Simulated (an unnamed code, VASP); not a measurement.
**TeI6: VASP beside the unnamed code**

```xyz
7
Lattice="6.7420 0.0000 0.0000 0.0000 6.7420 0.0000 0.0000 0.0000 6.7420" Properties=species:S:1:pos:R:3 pbc="T T T"
Te    3.3710    3.3710    3.3710
I     0.0000    3.3710    3.3710
I     3.3710    0.0000    3.3710
I     3.3710    3.3710    0.0000
I     3.3710    0.0000    0.0000
I     0.0000    3.3710    0.0000
I     0.0000    0.0000    3.3710
```

Alike in both runs: task relaxation of cell and atoms; functional PBE; k mesh 4 × 4 × 4; occupations gaussian, width 0.1 eV; no spin polarisation.

|  | VASP | unnamed code |
| --- | --- | --- |
| version | VASP 6.6.1 | unnamed code |
| potentials or method | VASP PAW PBE potentials, release 64 (Te, I) | scalar-relativistic, plane waves, PAW |
| plane-wave cutoff (eV) | 600 | 420 |
| valence electrons in the cell | 48 | 118 |

The unnamed code gave:

```
gap on the k mesh at the Fermi level, each at its own relaxed structure (eV)  : none
relaxed volume (Å³/atom)                                                      : 42.49
relaxed length of the cell vector where the two differ most in proportion (Å) : 6.675
```

Q: Estimate VASP's values.

A: gap on the k mesh at the Fermi level, each at its own relaxed structure (eV): none; relaxed volume (Å³/atom): 42.34; relaxed length of the cell vector where the two differ most in proportion (Å): 6.667.

A gap of «none» marks a metal or a gap that the smearing closes. VASP's potentials hold 48 valence electrons a cell and the unnamed code's 118, so a difference there can come from the potentials and not from the codes.

Spin-orbit coupling is off throughout. Noted on VASP's run: too few bands were computed for a metal, which may touch its energy and stress.

How long it took:

- unnamed code: 45 s of wall time on 1 thread of an Arm Neoverse V2, started by `dft run input.yaml --threads 1 --pin off --max-ram 2048MiB --backend cpu --events-out ev --progress --plain --runs-dir out`.

Each time is that of a single run on a host shared with other jobs, which can slow it. The unnamed code's time covers its whole relaxation, of 3 steps. The unnamed code was a development build.

Refining the calculation:

The output of the VASP run above holds a warning:

```
Your highest band is occupied at some k-points! Unless you are
performing a calculation for an insulator or semiconductor, without
unoccupied bands, you have included TOO FEW BANDS!! Please increase
the parameter NBANDS in file INCAR to ensure that the highest band
is unoccupied at all k-points. It is always recommended to include
a few unoccupied bands to accelerate the convergence of
molecular-dynamics runs (even for insulators or semiconductors),
since the presence of unoccupied bands improves wavefunction
prediction and helps to suppress 'band-crossings'.
```

With 28 bands the highest one wasn't always empty. A run without an empty band can't tell whether further states should be occupied, and if they should, its results are off.

The run was repeated with this line in the INCAR, all else as before:

```
NBANDS = 40
```

The warning no longer appears.

|  | first run | second run |
| --- | --- | --- |
| relaxed volume per atom (Å³) | 42.34 | 42.34 |
| relaxed length of the first cell vector (Å) | 6.667 | 6.667 |

Here the values hardly move, which could only be known by checking.

Both runs used VASP 6.6.1, the later one in a build with local bug fixes.
